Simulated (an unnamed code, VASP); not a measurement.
# Cross-check of MoS2 between VASP and the unnamed code, part 2 of 3

Aim: how closely do two programs agree when they are given the same cell, functional and k mesh? The cell is taken from a series of runs on this material, whose earlier steps may have relaxed, scaled, displaced or heated it; both programs get it as it stands.

VASP 6.6.1 and the unnamed code.

So far: The starting structure; the unnamed code: zone-centre phonons, PBEsol, pair 1.

### Step 3. VASP: zone-centre phonons, PBEsol, pair 1

Level of this step: PBEsol, no spin polarisation; plane waves and PAW (Mo_sv, S) (VASP).

The same cell, functional, mesh and smearing now go to VASP, with its own data sets.

Lines of VASP's logs that name or quote its potential files are left out.

Input file INCAR:

```
SYSTEM = MoS2
PREC = Accurate
ENCUT = 500
EDIFF = 1E-08
NELM = 120
ISMEAR = 1
SIGMA = 0.2
LREAL = .FALSE.
ALGO = Normal
GGA = PS
NBANDS = 19
LASPH = .TRUE.
LORBIT = 11
LWAVE = .FALSE.
LCHARG = .FALSE.
ISIF = 2
LDIPOL = .TRUE.
IDIPOL = 3
DIPOL = 0.5 0.5 0.339
LVHAR = .TRUE.
IBRION = 8
GGA_COMPAT = .FALSE.
NELMDL = -8
KPAR = 2
```

Input file POSCAR:

```
MoS2
1.0
    3.1120395930      0.0000000000      0.0000000000
   -1.5560197965      2.6412032382      0.0000000000
    0.0000000000      0.0000000000     29.5040000000
Mo S
1 2
Direct
    0.0000000000      0.0000000000      0.3389370933
    0.3356763018      0.6713526035      0.3939246896
    0.6643236982      0.3286473965      0.2839494970
```

Input file KPOINTS:

```
Automatic mesh
0
Gamma
15 15 1
0 0 0
```

PAW data sets: Mo_sv and S (PBE family, release 64).

Command:

```bash
> mpirun -np 2 vasp_std
```

Numbers of over 12 decimals in the logs are rounded to 6 here.

The program printed:

```text
[banner, memory and clock lines left out]
running    2 mpi-ranks, on    1 nodes
 distrk:  each k-point on    1 cores,    2 groups
 distr:  one band on    1 cores,    1 groups

 POSCAR found type information on POSCAR MoS
 POSCAR found :  2 types and       3 ions
|                                                                             |
|               ----> ADVICE to this user running VASP <----                  |
|                                                                             |
|     You enforced a specific xc type in the INCAR file but a different       |
|     [... a line on the potential file left out ...]
|     I HOPE YOU KNOW WHAT YOU ARE DOING!                                     |
|                                                                             |

 LDA part: xc-table for (Slater+PW92), standard interpolation
 POSCAR, INCAR and KPOINTS ok, starting setup
 FFT: planning ... GRIDC
 FFT: planning ... GRID_SOFT
 FFT: planning ... GRID
 WAVECAR not read
 entering main loop
       N       E                     dE             d eps       ncg     rms          rms(c)
DAV:   1     0.151652416433E+03    0.15165E+03   -0.12872E+04  3424   0.101E+03
DAV:   2    -0.115133841487E+02   -0.16317E+03   -0.15999E+03  3490   0.219E+02
DAV:   3    -0.238478342581E+02   -0.12334E+02   -0.12255E+02  3252   0.563E+01
DAV:   4    -0.240162118532E+02   -0.16838E+00   -0.16773E+00  3306   0.718E+00
DAV:   5    -0.240197059679E+02   -0.34941E-02   -0.34934E-02  3262   0.100E+00
DAV:   6    -0.240198443070E+02   -0.13834E-03   -0.13834E-03  3362   0.178E-01
DAV:   7    -0.240198504445E+02   -0.61375E-05   -0.61369E-05  3352   0.335E-02
DAV:   8    -0.240198507823E+02   -0.33781E-06   -0.33793E-06  3383   0.727E-03    0.254E+01
DAV:   9    -0.231414700854E+02    0.87838E+00   -0.14069E+01  2573   0.210E+01    0.957E+00
DAV:  10    -0.230923522705E+02    0.49118E-01   -0.11858E+01  2580   0.176E+01    0.733E+00
DAV:  11    -0.225578027407E+02    0.53455E+00   -0.30202E+00  2571   0.912E+00    0.178E+00
DAV:  12    -0.225639485240E+02   -0.61458E-02   -0.89093E-02  2898   0.180E+00    0.998E-01
DAV:  13    -0.225561607385E+02    0.77878E-02   -0.39188E-02  2728   0.113E+00    0.191E-01
DAV:  14    -0.225558710828E+02    0.28966E-03   -0.14129E-03  3021   0.233E-01    0.711E-02
[...]
DAV:  23    -0.225563041129E+02   -0.11796E-04   -0.32890E-07  2729   0.162E-03    0.428E-04
DAV:  24    -0.225563092345E+02   -0.51217E-05   -0.12135E-07  2784   0.875E-04    0.446E-04
DAV:  25    -0.225563114037E+02   -0.21692E-05   -0.27097E-08  2757   0.426E-04    0.102E-04
DAV:  26    -0.225563124172E+02   -0.10135E-05   -0.15576E-08  2517   0.324E-04    0.922E-05
DAV:  27    -0.225563127670E+02   -0.34983E-06   -0.22938E-09  2241   0.159E-04    0.849E-05
DAV:  28    -0.225563128259E+02   -0.58848E-07    0.37116E-10  2028   0.685E-05    0.188E-05
DAV:  29    -0.225563128501E+02   -0.24242E-07    0.49107E-10  1794   0.479E-05    0.120E-05
DAV:  30    -0.225563128546E+02   -0.45252E-08    0.59311E-10  1704   0.211E-05
   1 F= -.22556313E+02 E0= -.22556664E+02  d E =0.105293E-02
 Linear response reoptimize wavefunctions to high precision
DAV:   1    -0.225563128558E+02   -0.11914E-08    0.61043E-10  1899   0.118E-05
DAV:   2    -0.225563128559E+02   -0.65484E-10    0.62013E-10  1636   0.398E-06
 Linear response DOF=           6
 Linear response progress:
  Degree of freedom:   1/  6
       N       E                     dE             d eps       ncg     rms          rms(c)
RMM:   1    -0.768066438340E+00   -0.76807E+00    0.35781E+00  2633   0.205E+01
RMM:   2    -0.564610763131E+00    0.20346E+00   -0.27647E-01  3667   0.366E+00    0.135E-01
RMM:   3    -0.564098435469E+00    0.51233E-03   -0.60577E-03  4834   0.505E-01    0.701E-02
RMM:   4    -0.563107303570E+00    0.99113E-03   -0.64433E-04  5339   0.162E-01    0.262E-02
RMM:   5    -0.562906745971E+00    0.20056E-03   -0.95710E-05  5597   0.520E-02    0.692E-03
RMM:   6    -0.562941030517E+00   -0.34285E-04   -0.15670E-05  5172   0.178E-02    0.374E-03
RMM:   7    -0.562956911948E+00   -0.15881E-04    0.39037E-06  5146   0.798E-03    0.150E-03
[...]
RMM:   6    -0.559027984912E+00   -0.24500E-04   -0.17527E-05  5219   0.188E-02    0.453E-03
RMM:   7    -0.559051220016E+00   -0.23235E-04   -0.70306E-06  5000   0.851E-03    0.150E-03
RMM:   8    -0.559071877818E+00   -0.20658E-04   -0.12463E-06  5157   0.402E-03    0.570E-04
RMM:   9    -0.559072596774E+00   -0.71896E-06   -0.21741E-06  5353   0.173E-03    0.201E-04
RMM:  10    -0.559071980939E+00    0.61584E-06   -0.13022E-06  5422   0.872E-04    0.106E-04
RMM:  11    -0.559073578026E+00   -0.15971E-05   -0.50933E-07  5178   0.514E-04    0.312E-05
RMM:  12    -0.559073632613E+00   -0.54587E-07   -0.16844E-07  5842   0.258E-04    0.174E-05
RMM:  13    -0.559073883252E+00   -0.25064E-06   -0.34651E-08  5395   0.150E-04    0.503E-06
RMM:  14    -0.559073936515E+00   -0.53263E-07    0.43391E-08  5804   0.889E-05    0.385E-06
RMM:  15    -0.559074025493E+00   -0.88978E-07    0.13154E-08  5412   0.563E-05    0.165E-06
RMM:  16    -0.559074078321E+00   -0.52828E-07    0.12158E-08  5525   0.375E-05    0.684E-07
RMM:  17    -0.559074098175E+00   -0.19854E-07    0.33718E-10  5592   0.262E-05    0.362E-07
[...]
RMM:  13    -0.733277594514E+00   -0.29903E-05   -0.75782E-07  4770   0.269E-03    0.593E-04
RMM:  14    -0.733274586768E+00    0.30077E-05   -0.15082E-06  4959   0.149E-03    0.261E-04
[...]
RMM:  19    -0.733244004499E+00    0.12102E-05   -0.48356E-08  4849   0.111E-04    0.205E-05
RMM:  20    -0.733244044775E+00   -0.40276E-07    0.35246E-09  5014   0.527E-05    0.107E-05
RMM:  21    -0.733244195122E+00   -0.15035E-06   -0.49437E-09  4692   0.427E-05    0.343E-06
RMM:  22    -0.733244454680E+00   -0.25956E-06   -0.14381E-08  4718   0.330E-05    0.175E-06
RMM:  23    -0.733244967974E+00   -0.51329E-06   -0.38944E-08  4707   0.299E-05    0.259E-06
RMM:  24    -0.733245112947E+00   -0.14497E-06   -0.27319E-08  4764   0.226E-05    0.925E-07
RMM:  25    -0.733245171588E+00   -0.58642E-07   -0.39623E-08  4528   0.212E-05    0.347E-07
RMM:  26    -0.733245176943E+00   -0.53548E-08   -0.25072E-08  4208   0.188E-05    0.254E-07
 first order change of Fermi-energy   0.24714E+00
 force on displaced ion       1 direction 3 :   0.000  -0.334 -57.870
 Linear response progress:
  Degree of freedom:   4/  6
       N       E                     dE             d eps       ncg     rms          rms(c)
RMM:   1    -0.102652312393E+00   -0.10265E+00   -0.12423E-01 10612   0.174E+00
RMM:   2    -0.895659521223E-01    0.13086E-01   -0.11571E-02  7208   0.549E-01    0.115E-01
RMM:   3    -0.899619025696E-01   -0.39595E-03   -0.51470E-04  7211   0.123E-01    0.642E-02
[... 8 lines left out ...]
RMM:  12    -0.902153390032E-01   -0.98504E-07   -0.14815E-08  7905   0.252E-05    0.466E-06
RMM:  13    -0.902153554826E-01   -0.16479E-07    0.26311E-08  7885   0.170E-05    0.145E-06
RMM:  14    -0.902153536398E-01    0.18427E-08    0.13689E-08  7291   0.135E-05    0.493E-07
 first order change of Fermi-energy  -0.56288E-03
 force on displaced ion       2 direction 1 :  -6.254   0.010  -0.004
 Linear response progress:
  Degree of freedom:   5/  6
       N       E                     dE             d eps       ncg     rms          rms(c)
RMM:   1    -0.101665639508E+00   -0.10167E+00   -0.12513E-01  5969   0.173E+00
RMM:   2    -0.886386876659E-01    0.13027E-01   -0.11696E-02  4045   0.550E-01    0.113E-01
RMM:   3    -0.890391778508E-01   -0.40049E-03   -0.57077E-04  4046   0.124E-01    0.634E-02
[... 3 lines left out ...]
RMM:   7    -0.892843841445E-01    0.73683E-05   -0.29043E-07  4494   0.311E-03    0.146E-03
RMM:   8    -0.892906297769E-01   -0.62456E-05   -0.12387E-08  4174   0.105E-03    0.628E-04
RMM:   9    -0.892936496125E-01   -0.30198E-05    0.26661E-08  4428   0.586E-04    0.128E-04
RMM:  10    -0.892931151942E-01    0.53442E-06    0.12623E-08  4288   0.145E-04    0.554E-05
RMM:  11    -0.892927105236E-01    0.40467E-06   -0.39953E-08  4345   0.768E-05    0.153E-05
RMM:  12    -0.892927931925E-01   -0.82669E-07   -0.15943E-08  4550   0.311E-05    0.436E-06
RMM:  13    -0.892928067408E-01   -0.13548E-07    0.24160E-08  4637   0.171E-05    0.145E-06
RMM:  14    -0.892928113001E-01   -0.45594E-08    0.21018E-08  3973   0.128E-05    0.778E-07
 first order change of Fermi-energy  -0.27237E-01
 force on displaced ion       2 direction 2 :   0.000  -6.591  -0.172
 Linear response progress:
  Degree of freedom:   6/  6
       N       E                     dE             d eps       ncg     rms          rms(c)
RMM:   1    -0.226434392287E+00   -0.22643E+00   -0.33383E-01  6325   0.243E+00
RMM:   2    -0.158392820524E+00    0.68042E-01   -0.26858E-02  4150   0.871E-01    0.460E-01
RMM:   3    -0.154848249171E+00    0.35446E-02   -0.28277E-02  4377   0.560E-01    0.371E-01
RMM:   4    -0.150837714540E+00    0.40105E-02   -0.34536E-03  3731   0.242E-01    0.174E-01
RMM:   5    -0.151078697442E+00   -0.24098E-03   -0.35932E-04  3988   0.935E-02    0.656E-02
RMM:   6    -0.151342199191E+00   -0.26350E-03   -0.90053E-05  3915   0.528E-02    0.334E-02
RMM:   7    -0.151330995488E+00    0.11204E-04   -0.28180E-05  3905   0.323E-02    0.144E-02
RMM:   8    -0.151444754274E+00   -0.11376E-03   -0.43363E-06  4239   0.102E-02    0.283E-03
RMM:   9    -0.151470537289E+00   -0.25783E-04   -0.56934E-07  4245   0.280E-03    0.210E-03
RMM:  10    -0.151551633619E+00   -0.81096E-04   -0.31103E-06  4111   0.485E-03    0.963E-04
RMM:  11    -0.151571017071E+00   -0.19383E-04   -0.16668E-06  4075   0.183E-03    0.763E-04
RMM:  12    -0.151589831445E+00   -0.18814E-04   -0.17728E-06  4272   0.200E-03    0.312E-04
RMM:  13    -0.151588206395E+00    0.16251E-05    0.16803E-07  4204   0.644E-04    0.190E-04
RMM:  14    -0.151589725145E+00   -0.15187E-05   -0.29050E-07  4509   0.104E-03    0.129E-04
[...]
RMM:  19    -0.151582913443E+00    0.34323E-06   -0.41312E-08  4237   0.531E-05    0.733E-06
RMM:  20    -0.151582870778E+00    0.42666E-07   -0.45408E-08  4229   0.307E-05    0.209E-06
RMM:  21    -0.151582914314E+00   -0.43536E-07   -0.35850E-08  4188   0.252E-05    0.155E-06
RMM:  22    -0.151582962285E+00   -0.47971E-07   -0.34156E-08  3891   0.183E-05    0.118E-06
RMM:  23    -0.151583100058E+00   -0.13777E-06   -0.62759E-08  4039   0.197E-05    0.894E-07
RMM:  24    -0.151583163217E+00   -0.63159E-07   -0.52074E-08  3700   0.165E-05    0.422E-07
RMM:  25    -0.151583193399E+00   -0.30182E-07   -0.32545E-08  3794   0.161E-05    0.190E-07
RMM:  26    -0.151583198845E+00   -0.54464E-08   -0.48960E-08  3208   0.154E-05    0.149E-07
 first order change of Fermi-energy  -0.59056E+00
 force on displaced ion       2 direction 3 :   0.000  -0.163  -6.462
 Linear response finished
```

OUTCAR, selected parts (step 3):

```text
ion  position               nearest neighbor table
   1  0.000  0.000  0.339-   3 2.40   2 2.40   3 2.41   2 2.41   3 2.41   2 2.41
   2  0.336  0.671  0.394-   1 2.40   1 2.41   1 2.41
   3  0.664  0.329  0.284-   1 2.40   1 2.41   1 2.41

  LATTYP: Found a base centered orthorhombic cell.
 ALAT       =     3.1120395930
 B/A-ratio  =     1.6974097914
 C/A-ratio  =     9.4805991757

 Subroutine GETGRP returns: Found  4 space group operations
 (whereof  2 operations were pure point group operations)

The static configuration has the point symmetry C_1h.
 The point group associated with its full space group is C_2h.

 Found     64 irreducible k-points:

   k-points           NKPTS =     64   k-points in BZ     NKDIM =     64   number of bands    NBANDS=     19

   dimension x,y,z NGX =    24 NGY =   24 NGZ =  216
   dimension x,y,z NGXF=    48 NGYF=   48 NGZF=  432

   ENCUT  =  500.0 eV  36.75 Ry    6.06 a.u.   5.67  5.59 53.79*2*pi/ulx,y,z

   NELECT =      26.0000    total number of electrons

 k-points in reciprocal lattice and weights: Automatic mesh
   0.00000000  0.00000000  0.00000000       0.004
   0.06666667  0.00000000  0.00000000       0.018
   0.13333333  0.00000000  0.00000000       0.018
   0.20000000  0.00000000  0.00000000       0.018
   0.26666667  0.00000000  0.00000000       0.018
   0.33333333  0.00000000  0.00000000       0.018
   0.40000000  0.00000000  0.00000000       0.018
   0.46666667  0.00000000  0.00000000       0.018
   0.00000000  0.06666667  0.00000000       0.009
[...]
0.00000000  0.46666667  0.00000000       0.009
   0.06666667  0.46666667  0.00000000       0.009

 dipolmoment           0.000000      0.000000     -0.000000 electrons x Angstroem

 average (electrostatic) potential at core
       1 -84.4177       2 -94.4505       3 -94.4505

  Total       -0.0920837      1.2696936     -0.0144519      0.0000000     -0.0004086      0.0000000
  in kB       -0.6083666      8.3884495     -0.0954789      0.0000000     -0.0026995      0.0000000
  external PRESSURE =       2.5615347 kB  Pullay stress =       0.0000000 kB

  energy-cutoff  :      500.00
  volume of cell :      242.51
      direct lattice vectors                 reciprocal lattice vectors
     3.112039593  0.000000000  0.000000000     0.321332673  0.189307658  0.000000000
    -1.556019796  2.641203238  0.000000000     0.000000000  0.378615317  0.000000000
     0.000000000  0.000000000 29.504000000     0.000000000  0.000000000  0.033893709

 POSITION                                       TOTAL-FORCE (eV/Angst)
 -----------------------------------------------------------------------------------
      0.00000      0.00000     10.00000         0.000000     -0.000000      0.000000
      0.00000      1.77318     11.62235         0.000000     -0.000179      0.002874
      1.55602      0.86802      8.37765         0.000000      0.000179     -0.002874
 -----------------------------------------------------------------------------------
    total drift:                               -0.000000      0.000001     -0.000003

 Eigenvectors and eigenvalues of the dynamical matrix
 ----------------------------------------------------

   1 f  =   13.324805 THz    83.722219 2PiTHz  444.467652 cm-1    55.106941 meV
             X         Y         Z           dx          dy          dz
      0.000000  0.000000 10.000000    -0.000000    0.009914    0.933827
      0.000000  1.773179 11.622354    -0.000000   -0.008563   -0.252708
      1.556020  0.868025  8.377646     0.000000   -0.008563   -0.252708

   2 f  =   11.252789 THz    70.703358 2PiTHz  375.352636 cm-1    46.537775 meV
             X         Y         Z           dx          dy          dz
      0.000000  0.000000 10.000000     0.000000   -0.000000   -0.000000
      0.000000  1.773179 11.622354     0.000000    0.014785    0.706952
      1.556020  0.868025  8.377646    -0.000000   -0.014785   -0.706952

   3 f  =    7.983745 THz    50.163350 2PiTHz  266.309070 cm-1    33.018102 meV
             X         Y         Z           dx          dy          dz
      0.000000  0.000000 10.000000    -0.000000   -0.000000    0.000000
      0.000000  1.773179 11.622354     0.000000    0.706952   -0.014785
      1.556020  0.868025  8.377646    -0.000000   -0.706952    0.014785

   4 f  =    7.910621 THz    49.703896 2PiTHz  263.869905 cm-1    32.715684 meV
             X         Y         Z           dx          dy          dz
      0.000000  0.000000 10.000000    -0.000000   -0.000000    0.000000
      0.000000  1.773179 11.622354     0.707107   -0.000000   -0.000000
      1.556020  0.868025  8.377646    -0.707107    0.000000    0.000000

   5 f  =    7.822217 THz    49.148437 2PiTHz  260.921066 cm-1    32.350075 meV
             X         Y         Z           dx          dy          dz
      0.000000  0.000000 10.000000    -0.000000    0.632564   -0.017675
      0.000000  1.773179 11.622354     0.000000   -0.547514   -0.001697
      1.556020  0.868025  8.377646    -0.000000   -0.547514   -0.001697

   6 f  =    7.396140 THz    46.471320 2PiTHz  246.708684 cm-1    30.587965 meV
             X         Y         Z           dx          dy          dz
      0.000000  0.000000 10.000000     0.633475    0.000000    0.000000
      0.000000  1.773179 11.622354    -0.547133   -0.000000   -0.000000
      1.556020  0.868025  8.377646    -0.547133   -0.000000    0.000000

   7 f/i=    0.003027 THz     0.019018 2PiTHz    0.100961 cm-1     0.012518 meV
             X         Y         Z           dx          dy          dz
      0.000000  0.000000 10.000000    -0.000000   -0.774425    0.000025
      0.000000  1.773179 11.622354    -0.000000   -0.447362    0.000014
      1.556020  0.868025  8.377646    -0.000000   -0.447362    0.000014

   8 f/i=    0.004875 THz     0.030631 2PiTHz    0.162613 cm-1     0.020161 meV
             X         Y         Z           dx          dy          dz
      0.000000  0.000000 10.000000     0.773763   -0.000000    0.000000
      0.000000  1.773179 11.622354     0.447935   -0.000000    0.000000
      1.556020  0.868025  8.377646     0.447935   -0.000000    0.000000

   9 f/i=    7.628809 THz    47.933223 2PiTHz  254.469692 cm-1    31.550207 meV
             X         Y         Z           dx          dy          dz
      0.000000  0.000000 10.000000    -0.000000   -0.005436   -0.357289
      0.000000  1.773179 11.622354    -0.000000    0.004674   -0.660406
      1.556020  0.868025  8.377646    -0.000000    0.004674   -0.660406

 ELASTIC MODULI CONTR FROM IONIC RELAXATION (kBar)
 Direction    XX          YY          ZZ          XY          YZ          ZX
 --------------------------------------------------------------------------------
 XX        -184.1598    -94.8755   -295.5146     -0.0000    105.8869      0.0000
 YY         -94.8755   -167.8016   -277.9224     -0.0000   -112.2773      0.0000
 ZZ        -295.5146   -277.9224   -607.0200     -0.0000     -6.3920      0.0000
 XY          -0.0000     -0.0000     -0.0000    -43.4030      0.0000    103.9593
 YZ         105.8869   -112.2773     -6.3920      0.0000   -294.9117     -0.0000
 ZX           0.0000      0.0000      0.0000    103.9593     -0.0000   -249.0039
 --------------------------------------------------------------------------------

 vacuum level on the upper side and lower side of the slab         2.809         2.809
```

This run has no spin polarisation, so a moment on Mo, if there is one, isn't seen. Energies printed during the response cycles are not total energies of the cell. The PAW data sets were made with PBE, which is usual practice but a small mismatch for other functionals.

### Step 4. Differences

Known differences besides the potentials themselves: the unnamed code cuts the interaction across the vacuum, VASP repeats the sheet with a dipole correction (LDIPOL); the cutoff is 420 eV in the unnamed code and 500 eV in VASP; the unnamed code makes its cores anew for this functional, VASP keeps those of its PBE data sets. Total energies have different zeros and are not compared.

Compared:

```csv
quantity,unnamed code,VASP,difference
frequency 1 of the sorted lists (cm⁻¹),0.0,-254.5,+254.5
```

That frequency is where the two lists differ most. Here are all the zone-centre modes by rising frequency (cm⁻¹; imaginary ones negative). Three are rigid translations and should lie at zero:

```csv
program,modes
unnamed code,"0.0, 0.0, 0.0, 247.0, 261.2, 264.1, 266.4, 375.5, 401.0"
VASP,"-254.5, -0.2, -0.1, 246.7, 260.9, 263.9, 266.3, 375.4, 444.5"
```

Not compared: the zone-centre modes one by one (VASP has an acoustic mode far from zero). Where the cell holds vacuum, a pressure given here is an average over it and none of the material.

### Going back: the dipole correction in a response run

The input of VASP's phonon run in step 3 combines linear response (IBRION = 8) with the dipole correction (LDIPOL). VASP doesn't warn of that, but in this version the combination can spoil the modes that move atoms along the normal. The modes show it: a free slab can be moved in any direction at no cost, so three of them must be zero, yet only two lie within 10 cm⁻¹ of zero.

The rerun leaves the dipole correction out. Changes to INCAR:

```diff
-LDIPOL = .TRUE.
-IDIPOL = 3
-DIPOL = 0.5 0.5 0.339
-LVHAR = .TRUE.
-KPAR = 2
+KPAR = 8
```

KPAR shares the k points among the ranks. Before and after:

| run | LDIPOL |
| --- | --- |
| first run | on |
| rerun | off |
| finite displacements | on |

The modes in cm⁻¹, with imaginary ones negative and each column sorted, so that a row need not be the same vibration throughout:

| no. | first run | rerun | finite displacements | unnamed code, unchanged |
| --- | --- | --- | --- | --- |
| 1 | -254.5 | -0.2 | -0.1 | 0.0 |
| 2 | -0.2 | -0.1 | 0.0 | 0.0 |
| 3 | -0.1 | -0.1 | 0.0 | 0.0 |
| 4 | 246.7 | 246.7 | 246.6 | 247.0 |
| 5 | 260.9 | 260.9 | 260.9 | 261.2 |
| 6 | 263.9 | 263.9 | 263.8 | 264.1 |
| 7 | 266.3 | 266.3 | 266.2 | 266.4 |
| 8 | 375.4 | 375.0 | 375.1 | 375.5 |
| 9 | 444.5 | 401.2 | 401.0 | 401.0 |

Finite displacements (IBRION = 6) are an independent check, and do work with the dipole correction. Row by row, the rerun and that check differ by at most 0.2 cm⁻¹. The first run was on 2 MPI ranks of AMD EPYC 9R45 (Zen 5), shared host. The new runs used another build of VASP 6.6.1, on 8 MPI ranks of AMD EPYC (Zen 3) in a virtual machine, shared host.

Row by row, the first run and the rerun differ most at no. 1 (-254.5 against -0.2 cm⁻¹) and no. 9 (444.5 against 401.2 cm⁻¹). Row by row, the rerun and the unnamed code differ by at most 0.5 cm⁻¹. These values supersede the first ones. Other numbers and conclusions above still rest on the first settings, and may be off too.

(Continued in part 3 of 3.)

[Lines on the potential files, build, host, timing and source positions are cut from VASP's logs without a mark.]

[Logs are printed without paths, hosts, clocks, repeated set-up lines and the standing remarks that a program may print on its own settings, such as how far it seeks lower states.]

[Hosts, paths, dates, database ids (printed as entryN), source tags and the programs' standing remarks are cut or masked in the printed files.]

[VASP runs that did not converge can be left out without a line of their own.]
